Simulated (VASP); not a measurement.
# GW on TlBiS2: a test of the settings

How far does the GW correction to the gap of TlBiS2 depend on the settings? The starting structure is a measured crystal structure from the Crystallography Open Database. The atoms were first relaxed with LDA in that cell, in a run that isn't shown, and the relaxed structure is the one below.

Method: GW on LDA orbitals, with plane waves and PAW data sets made for GW, in VASP 6.6.1.

**1. The starting structure**

Symmetry: R-3m, No. 166, trigonal system. The conventional cell has a = 4.104 Å, b = 4.104 Å, c = 21.872 Å, α = 90.00°, β = 90.00°, γ = 120.00°. Nearest to Bi lie 6 S at 2.84 Å. Tl has 6 S at 3.15 Å nearest. Nearest to S lie 3 Bi at 2.84 Å and 3 Tl at 3.15 Å. Farther neighbours and most contacts between anions are not listed.

Coordinates:

```xyz
4
Lattice="-4.1041 0.0000 0.0000 2.0520 -3.5543 0.0000 2.0520 1.1848 7.2907" Properties=species:S:1:pos:R:3 pbc="T T T"
Bi    0.0000    0.0000    0.0000
Tl    2.0520   -1.1848    3.6453
S     0.0000   -2.3695    1.5652
S     0.0000    0.0000    5.7254
```

**2. G0W0 (response cutoff 100 eV, 4×4×4 mesh)**

It reads the orbitals and their derivatives (WAVECAR and WAVEDER) of a run with the empty bands, which follows a ground-state run; neither is shown.

The input, INCAR:

```
SYSTEM = TlBiS2
PREC = Accurate
ENCUT = 300
ISMEAR = 0
SIGMA = 0.01
LREAL = .FALSE.
GGA = CA
NBANDS = 248
ALGO = EVGW0
NELMGW = 1
ENCUTGW = 100
NOMEGA = 40
PRECFOCK = Fast
NBANDSGW = 32
LWAVE = .FALSE.
LCHARG = .FALSE.
```

The input, POSCAR:

```
TlBiS2
1.0
   -4.1041000000      0.0000000000      0.0000000000
    2.0520500000     -3.5542548597      0.0000000000
    2.0520500000      1.1847516199      7.2906666667
Bi Tl S
1 1 2
Direct
    0.0000000000      0.0000000000      0.0000000000
    0.0000000000      0.5000000000      0.5000000000
    0.4764595997      0.7382297998      0.2146893995
    0.5235404003      0.2617702002      0.7853106005
```

The input, KPOINTS:

```
Automatic mesh
0
Gamma
4 4 4
0 0 0
```

The projector-augmented-wave data sets are Bi_d_GW, Tl_d_GW and S_GW (LDA family, release 64).

On the command line:

```bash
$ mpirun -np 8 vasp_std
```

Output:

```text
[banner, memory and clock lines left out]
running    8 mpi-ranks, on    1 nodes
 distrk:  each k-point on    8 cores,    1 groups
 distr:  one band on    1 cores,    8 groups

 POSCAR found type information on POSCAR BiTlS
 POSCAR found :  3 types and       4 ions
|                                                                             |
|           W    W    AA    RRRRR   N    N  II  N    N   GGGG   !!!           |
|           W    W   A  A   R    R  NN   N  II  NN   N  G    G  !!!           |
|           W    W  A    A  R    R  N N  N  II  N N  N  G       !!!           |
|           W WW W  AAAAAA  RRRRR   N  N N  II  N  N N  G  GGG   !            |
|           WW  WW  A    A  R   R   N   NN  II  N   NN  G    G                |
|           W    W  A    A  R    R  N    N  II  N    N   GGGG   !!!           |
|                                                                             |
|     For optimal performance we recommend to set                             |
|       NCORE = 2 up to number-of-cores-per-socket                            |
|     NCORE specifies how many cores store one orbital (NPAR=cpu/NCORE).      |
|     This setting can greatly improve the performance of VASP for DFT.       |
|     The default, NCORE=1 might be grossly inefficient on modern             |
|     multi-core architectures or massively parallel machines. Do your [...]  |
|     Unfortunately you need to use the default for GW and RPA                |
|     calculations (for HF NCORE is supported but not extensively tested      |
|     yet).                                                                   |
|                                                                             |

|                                                                             |
|           W    W    AA    RRRRR   N    N  II  N    N   GGGG   !!!           |
|           W    W   A  A   R    R  NN   N  II  NN   N  G    G  !!!           |
|           W    W  A    A  R    R  N N  N  II  N N  N  G       !!!           |
|           W WW W  AAAAAA  RRRRR   N  N N  II  N  N N  G  GGG   !            |
|           WW  WW  A    A  R   R   N   NN  II  N   NN  G    G                |
|           W    W  A    A  R    R  N    N  II  N    N   GGGG   !!!           |
|                                                                             |
|     The default for ENCUTGWSOFT is different in this version of VASP.       |
|     please manually set ENCUTGWSOFT =100 in the INCAR file.                 |
|                                                                             |

 LDA part: xc-table for (Slater(with rela. corr.)+CA(PZ))
 , standard interpolation
 found WAVECAR, reading the header
 POSCAR, INCAR and KPOINTS ok, starting setup
 FFT: planning ... GRIDC
 FFT: planning ... GRID_SOFT
 FFT: planning ... GRID
 reading WAVECAR
 the WAVECAR file was read successfully
 initial charge from wavefunction
 available memory per node:     40.35 GB, setting MAXMEM to     41320

 The Fermi energy was updated, please check that it is located mid-gap
 values below the HOMO (VB) or above the LUMO (CB) will cause erroneous energies
 E-fermi :   3.3125

 calculate exact exchange contribution
 the WAVEDER file was read successfully
|                                                                             |
|           W    W    AA    RRRRR   N    N  II  N    N   GGGG   !!!           |
|           W    W   A  A   R    R  NN   N  II  NN   N  G    G  !!!           |
|           W    W  A    A  R    R  N N  N  II  N N  N  G       !!!           |
|           W WW W  AAAAAA  RRRRR   N  N N  II  N  N N  G  GGG   !            |
|           WW  WW  A    A  R   R   N   NN  II  N   NN  G    G                |
|           W    W  A    A  R    R  N    N  II  N    N   GGGG   !!!           |
|                                                                             |
|     Automatic setting of frequency mesh for GW failed. Frequency mesh       |
|     properly not suitable for determining QP energies. Consider             |
|     increasing number of kpoints.                                           |
|                                                                             |

energies w=
    0.000    0.000    2.594    0.000    5.174    0.000    7.728    0.000
   10.245    0.000   12.717    0.000   15.140    0.000   17.512    0.000
   19.833    0.000   22.109    0.000   24.343    0.000   26.543    0.000
   28.717    0.000   30.874    0.000   33.026    0.000   35.182    0.000
   37.356    0.000   39.560    0.000   41.810    0.000   44.122    0.000
   46.514    0.000   49.008    0.000   51.629    0.000   54.405    0.000
   57.371    0.000   60.570    0.000   64.053    0.000   67.888    0.000
   72.155    0.000   76.964    0.000   82.456    0.000   88.823    0.000
   96.329    0.000  105.350    0.000  116.433    0.000  130.417    0.000
  148.644    0.000  173.403    0.000  208.947    0.000  264.164    0.000
 responsefunction array rank=     256
 LDA part: xc-table for (Slater(with rela. corr.)+CA(PZ))
 , standard interpolation

 min. memory requirement per mpi rank    242.9 MB, per node   1943.4 MB

 allocating   5 responsefunctions rank=   256
 shmem allocating  40 responsefunctions rank=   256
 response function shared by NCSHMEM nodes    1
 Doing            5  frequencies on each core in blocks of           40
NQ=   1    0.0000    0.0000    0.0000,
|.........|.........|.........|.........|.........|.........|.........|.........
 performed        842000 updates of chi_q(r,r)
[... 38 lines left out ...]
|.........|.........|.........|.........|.........|.........|.........|.........
 performed      14437000 updates of chi_q(r,r)
 total number of BLAS operations       6814.55 Gflops
NQ=  12    0.2500    0.2500    0.2500,
|.........|.........|.........|.........|.........|.........|.........|.........
 performed      15993000 updates of chi_q(r,r)
 total number of BLAS operations       7520.11 Gflops
NQ=  13    0.0000    0.0000    0.5000,
|.........|.........|.........|.........|.........|.........|.........|.........
 performed      16835000 updates of chi_q(r,r)
 total number of BLAS operations       7948.25 Gflops
 resolving degeneracies of screened two electron integrals

 calculate QP shifts <psi_nk| G(iteration)W_0 |psi_nk>: iteration 1
 entering main loop
```

Run time: 6.3 min. Hardware: 8 MPI ranks of Intel Xeon 6975P-C (Granite Rapids), shared host; peak memory 2.4 GiB; 50 min of CPU time.

The logs omit lines about the potential files and the build; timing stands in the text.

OUTCAR, selected parts (step 2):

```text
ion  position               nearest neighbor table
   1  0.000  0.000  0.000-
   2  0.000  0.500  0.500-
   3  0.476  0.738  0.215-
   4  0.524  0.262  0.785-

  LATTYP: Found a trigonal (rhomboedric) cell.
 ALAT       =     7.6660528336
 COS(alpha) =     0.8566946987

 Subroutine GETGRP returns: Found 12 space group operations
 (whereof 12 operations were pure point group operations)

The static configuration has the point symmetry D_3d.

 Found     13 irreducible k-points:

   k-points           NKPTS =     13   k-points in BZ     NKDIM =     64   number of bands    NBANDS=    248

   dimension x,y,z NGX =    24 NGY =   24 NGZ =   48
   dimension x,y,z NGXF=    48 NGYF=   48 NGZF=   96

   ENCUT  =  300.0 eV  22.05 Ry    4.70 a.u.   5.80  5.80 10.83*2*pi/ulx,y,z

   NELECT =      44.0000    total number of electrons

  energy-cutoff  :      300.00
  volume of cell :      106.35
      direct lattice vectors                 reciprocal lattice vectors
    -4.104100000  0.000000000  0.000000000    -0.243658780 -0.140676462  0.091441112
     2.052050000 -3.554254860  0.000000000     0.000000000 -0.281352925  0.045720556
     2.052050000  1.184751620  7.290666667     0.000000000  0.000000000  0.137161668

 k-points in reciprocal lattice and weights: Automatic mesh
   0.00000000  0.00000000  0.00000000       0.016
   0.25000000  0.00000000  0.00000000       0.094
   0.50000000  0.00000000  0.00000000       0.047
   0.00000000  0.25000000  0.00000000       0.094
   0.25000000  0.25000000 -0.00000000       0.188
   0.00000000  0.50000000  0.00000000       0.047
   0.25000000  0.50000000  0.00000000       0.094
   0.00000000  0.00000000  0.25000000       0.031
   0.25000000  0.00000000  0.25000000       0.094
   0.50000000  0.00000000  0.25000000       0.094
   0.00000000  0.25000000  0.25000000       0.094
   0.25000000  0.25000000  0.25000000       0.094
   0.00000000  0.00000000  0.50000000       0.016

 E-fermi :   3.3125

 QP shifts <psi_nk| G(iteration)W_0 |psi_nk>: iteration 1
 for sc-GW calculations column KS-energies equals QP-energies in previous step
 and V_xc(KS)=  KS-energies - (<T + V_ion + V_H > + <T+V_H+V_ion>^1  + <V_x>^1)
 k-point   1 :       0.0000    0.0000    0.0000
  band No.  KS-energies  QP-energies   sigma(KS)   V_xc(KS)     V^pw_x(r,r')   Z            occupation Imag(sigma)
    ...
     19       0.9672       0.1440     -13.7618     -12.7673     -15.4411       0.8278       2.0000       0.7976
     20       1.5659       0.7803     -13.9622     -13.0052     -15.5073       0.8209       2.0000       0.7154
     21       1.5659       0.7803     -13.9622     -13.0052     -15.5073       0.8209       2.0000       0.7154
     22       3.2151       2.8911     -13.8168     -13.4258     -14.0435       0.8285       2.0000       0.3698
     23       3.4100       4.2158      -9.6676     -10.6136      -7.2563       0.8519       0.0000      -0.4603
     24       4.9914       6.0668     -10.3130     -11.5779      -7.5560       0.8502       0.0000      -0.5847
     25       4.9914       6.0668     -10.3130     -11.5779      -7.5560       0.8502       0.0000      -0.5847
     26       8.5857      10.1248      -9.3302     -11.1095      -5.7816       0.8650       0.0000      -0.9323
    ...

 k-point   2 :       0.2500    0.0000    0.0000
  band No.  KS-energies  QP-energies   sigma(KS)   V_xc(KS)     V^pw_x(r,r')   Z            occupation Imag(sigma)
    ...
     19       0.8371       0.0608     -13.1936     -12.2619     -14.5287       0.8331       2.0000       0.7137
     20       1.4146       0.6998     -13.5384     -12.6775     -14.8056       0.8303       2.0000       0.6723
     21       1.4869       0.6976     -13.8466     -12.8873     -15.4107       0.8227       2.0000       0.7315
     22       2.0280       1.4717     -13.4945     -12.8239     -14.4267       0.8297       2.0000       0.5636
     23       5.2711       6.3218     -10.5897     -11.8294      -7.7142       0.8476       0.0000      -0.6221
     24       5.9161       7.0569      -9.8436     -11.1784      -6.8666       0.8546       0.0000      -0.6664
     25       5.9247       7.1120     -10.7985     -12.1964      -7.8693       0.8493       0.0000      -0.6633
     26       7.1829       8.3950      -9.2309     -10.6466      -6.0643       0.8562       0.0000      -0.7369
    ...

 k-point   3 :       0.5000    0.0000    0.0000
  band No.  KS-energies  QP-energies   sigma(KS)   V_xc(KS)     V^pw_x(r,r')   Z            occupation Imag(sigma)
    ...
     19      -0.3478      -1.3698     -13.0828     -11.8607     -15.0294       0.8362       2.0000       0.9431
     20       1.4813       0.7004     -13.8446     -12.8958     -15.3242       0.8231       2.0000       0.7007
     21       1.5588       0.7666     -13.9359     -12.9714     -15.4793       0.8214       2.0000       0.7156
     22       3.0031       2.5963     -13.7257     -13.2370     -14.0757       0.8323       2.0000       0.4178
     23       3.5334       4.3946      -8.8487      -9.8552      -6.3058       0.8557       0.0000      -0.5103
     24       4.9353       5.9604      -9.5152     -10.7115      -6.8844       0.8569       0.0000      -0.5511
     25       5.4737       6.5976      -9.8884     -11.2052      -7.0951       0.8535       0.0000      -0.6040
     26       7.3953       8.3477      -7.8487      -8.9537      -4.5149       0.8619       0.0000      -0.7326
    ...

 k-point   4 :       0.0000    0.2500    0.0000
  band No.  KS-energies  QP-energies   sigma(KS)   V_xc(KS)     V^pw_x(r,r')   Z            occupation Imag(sigma)
    ...
     19       0.7782      -0.0769     -13.4911     -12.4605     -15.1377       0.8296       2.0000       0.7996
     20       1.4057       0.6070     -13.7281     -12.7591     -15.2969       0.8242       2.0000       0.7362
     21       1.7472       1.2027     -12.9870     -12.3361     -13.7268       0.8366       2.0000       0.5288
     22       2.2011       1.6007     -13.9262     -13.1978     -14.9609       0.8242       2.0000       0.5827
     23       5.0729       6.0595     -10.5585     -11.7233      -7.8121       0.8470       0.0000      -0.5749
     24       5.3117       6.4023      -9.7737     -11.0503      -6.9756       0.8542       0.0000      -0.6138
     25       5.9101       7.0946     -10.8848     -12.2823      -7.9827       0.8476       0.0000      -0.6541
     26       7.3748       8.6987      -9.5957     -11.1433      -6.2728       0.8555       0.0000      -0.8153
    ...

[... 4 further parts left out ...]
```

G0W0 (response cutoff 100 eV, 4×4×4 mesh): the quasiparticle gap on this mesh is 1.325 eV, +1.130 eV from the LDA gap on the same points, with 248 bands.

**3. G0W0 (response cutoff 160 eV, 4×4×4 mesh)**

It reads the orbitals and their derivatives (WAVECAR and WAVEDER) of a run with the empty bands, which follows a ground-state run; neither is shown.

Changes to INCAR since step 2:

```diff
@@ -7,6 +7,6 @@
 GGA = CA
-NBANDS = 248
+NBANDS = 496
 ALGO = EVGW0
 NELMGW = 1
-ENCUTGW = 100
+ENCUTGW = 160
 NOMEGA = 40
```

POSCAR is that of step 2.

KPOINTS is that of step 2.

On the command line:

```bash
$ mpirun -np 8 vasp_std
```

Output:

```text
[banner, memory and clock lines left out]
running    8 mpi-ranks, on    1 nodes
[...]
[... a notice as in an earlier step ...]

|                                                                             |
|           W    W    AA    RRRRR   N    N  II  N    N   GGGG   !!!           |
|           W    W   A  A   R    R  NN   N  II  NN   N  G    G  !!!           |
|           W    W  A    A  R    R  N N  N  II  N N  N  G       !!!           |
|           W WW W  AAAAAA  RRRRR   N  N N  II  N  N N  G  GGG   !            |
|           WW  WW  A    A  R   R   N   NN  II  N   NN  G    G                |
|           W    W  A    A  R    R  N    N  II  N    N   GGGG   !!!           |
|                                                                             |
|     The default for ENCUTGWSOFT is different in this version of VASP.       |
|     please manually set ENCUTGWSOFT =160 in the INCAR file.                 |
|                                                                             |

[...]
total number of BLAS operations      39453.55 Gflops
NQ=   9    0.2500    0.0000    0.2500,
|.........|.........|.........|.........|.........|.........|.........|.........
 performed      23595000 updates of chi_q(r,r)
 total number of BLAS operations      45141.32 Gflops
NQ=  10    0.5000    0.0000    0.2500,
|.........|.........|.........|.........|.........|.........|.........|.........
 performed      26580000 updates of chi_q(r,r)
 total number of BLAS operations      50946.25 Gflops
NQ=  11    0.0000    0.2500    0.2500,
|.........|.........|.........|.........|.........|.........|.........|.........
 performed      29565000 updates of chi_q(r,r)
 total number of BLAS operations      56472.03 Gflops
NQ=  12    0.2500    0.2500    0.2500,
|.........|.........|.........|.........|.........|.........|.........|.........
 performed      32740000 updates of chi_q(r,r)
 total number of BLAS operations      62374.80 Gflops
NQ=  13    0.0000    0.0000    0.5000,
|.........|.........|.........|.........|.........|.........|.........|.........
 performed      34487000 updates of chi_q(r,r)
 total number of BLAS operations      65982.44 Gflops
 resolving degeneracies of screened two electron integrals

 calculate QP shifts <psi_nk| G(iteration)W_0 |psi_nk>: iteration 1
 entering main loop
[key lines of the parts left out:]
E-fermi :   3.3125
```

Elapsed: 16 min, on 8 MPI ranks; peak memory 4.1 GiB; 2.1 h of CPU time.

Parts of OUTCAR (step 3):

```text
 QP shifts <psi_nk| G(iteration)W_0 |psi_nk>: iteration 1
 for sc-GW calculations column KS-energies equals QP-energies in previous step
 and V_xc(KS)=  KS-energies - (<T + V_ion + V_H > + <T+V_H+V_ion>^1  + <V_x>^1)
 k-point   1 :       0.0000    0.0000    0.0000
  band No.  KS-energies  QP-energies   sigma(KS)   V_xc(KS)     V^pw_x(r,r')   Z            occupation Imag(sigma)
    ...
     19       0.9672      -0.0623     -14.0133     -12.7673     -15.4411       0.8263       2.0000       0.7912
     20       1.5659       0.5701     -14.2210     -13.0052     -15.5073       0.8191       2.0000       0.7082
     21       1.5659       0.5701     -14.2210     -13.0052     -15.5073       0.8191       2.0000       0.7082
     22       3.2151       2.6549     -14.1037     -13.4258     -14.0435       0.8265       2.0000       0.3610
     23       3.4100       4.0578      -9.8522     -10.6136      -7.2563       0.8510       0.0000      -0.4650
     24       4.9914       5.8799     -10.5316     -11.5779      -7.5560       0.8491       0.0000      -0.5893
     25       4.9914       5.8799     -10.5316     -11.5779      -7.5560       0.8491       0.0000      -0.5893
     26       8.5857       9.9328      -9.5504     -11.1095      -5.7816       0.8641       0.0000      -0.9371
    ...

[... 1 part as in an earlier step ...]

[... 2 further parts left out ...]
[key lines of the parts left out:]
E-fermi :   3.3125
```

G0W0 (response cutoff 160 eV, 4×4×4 mesh): the quasiparticle gap on this mesh is 1.403 eV, +1.208 eV from the LDA gap on the same points, with 496 bands.

**Rerun on a finer frequency grid**

Before these numbers are used, one warning in the log of the run of step 3 needs an answer:

```text
|     Automatic setting of frequency mesh for GW failed. Frequency mesh       |
|     properly not suitable for determining QP energies. Consider             |
|     increasing number of kpoints.                                           |
```

NOMEGA = 40 has to cover frequencies up to 331 eV, and near 10 eV its points are 2.56 eV apart. Its first step, 2.64 eV, is too large beside a starting gap of 0.19 eV. The warning suggests more k points, but the grid itself can be refined on the same mesh. Unless CSHIFT is set, fewer frequencies also mean a wider broadening of the response, and a wide broadening shifts the quasiparticle levels.

The cure is more frequencies, with the end of the grid's dense part (OMEGAMAX) set by hand. CSHIFT is fixed as well, or the broadening would change with every grid. After a fresh ground state and empty bands, the GW step runs with these changes:

```diff
-NOMEGA = 40
+NOMEGA = 384
+MAXMEM = 1400
+OMEGAMAX = 30
+CSHIFT = 0.2
```

MAXMEM only caps each rank's memory. Started by `mpirun -np 16 vasp_std`, it gives these band edges in OUTCAR:

```text
 k-point   1 :       0.0000    0.0000    0.0000
  band No.  KS-energies  QP-energies   sigma(KS)   V_xc(KS)     V^pw_x(r,r')   Z            occupation Imag(sigma)
    ...
     22       3.2151       2.9887     -13.7352     -13.4258     -14.0435       0.7317       2.0000       0.0297
     23       3.4100       3.5699     -10.4033     -10.6136      -7.2563       0.7604       0.0000      -0.0423
```

The series that tests it:

| run | NOMEGA | OMEGAMAX (eV) | CSHIFT (eV) | spacing near 10 eV (eV) | grid warning | gap (eV) | wall time |
| --- | --- | --- | --- | --- | --- | --- | --- |
| first run | 40 | default | default | 2.56 | yes | 1.403 | 16 min |
| the same again | 40 | default | default | 2.56 | yes | 1.403 | 6.8 min |
| test | 192 | 30 | 0.4 | 0.12 | yes | 0.618 | 8.8 min |
| test | 192 | 30 | 0.2 | 0.12 | yes | 0.584 | 8.4 min |
| rerun | 384 | 30 | 0.2 | 0.07 | no | 0.581 | 11 min |
| test | 384 | 30 | 0.1 | 0.07 | no | 0.563 | 12 min |

Doubling the grid from 192 to 384 points moves the gap by 3 meV, and the warning is gone. Halving the broadening from 0.4 to 0.2 eV moves it by 34 meV, and halving it again by 18 meV. That leaves about 0.04 eV of doubt from the frequency integration. The first run was on 8 MPI ranks of Intel Xeon 6975P-C (Granite Rapids), shared host. The new runs used another build of VASP 6.6.1, on 16 MPI ranks of AMD EPYC (Zen 4) in a virtual machine, shared host.

Each of these GW runs was repeated in this way:

| run | first gap (eV) | rerun (eV) | change (eV) | NOMEGA | last doubling (eV) | wall time, on various hosts |
| --- | --- | --- | --- | --- | --- | --- |
| G0W0 on LDA, 248 bands, ENCUTGW 100 eV (step 2) | 1.325 | 0.507 | -0.818 | 40 → 384 | -0.002 | 6.3 min (8 ranks) → 3.6 min (16 ranks) |
| G0W0 on LDA, 496 bands, ENCUTGW 160 eV (step 3) | 1.403 | 0.581 | -0.822 | 40 → 384 | -0.003 | 16 min (8 ranks) → 11 min (16 ranks) |

The coarse grids put every gap about 0.82 eV too high. The reruns' values replace them. Differences between these gaps change by up to 0.004 eV. Anything else that rests on VASP's first quasiparticle levels still carries the first grid's error. Convergence in the bands, the response cutoff and the k mesh is a separate matter, which this test doesn't settle.

(Part 1 of 2 ends here.)

[Lines on the potential files, build, host, timing and source positions are cut from VASP's logs without a mark.]

[Logs are printed without paths, hosts, clocks, repeated set-up lines and the standing remarks that a program may print on its own settings, such as how far it seeks lower states.]

[Hosts, paths, dates, database ids (printed as entryN), source tags and the programs' standing remarks are cut or masked in the printed files.]
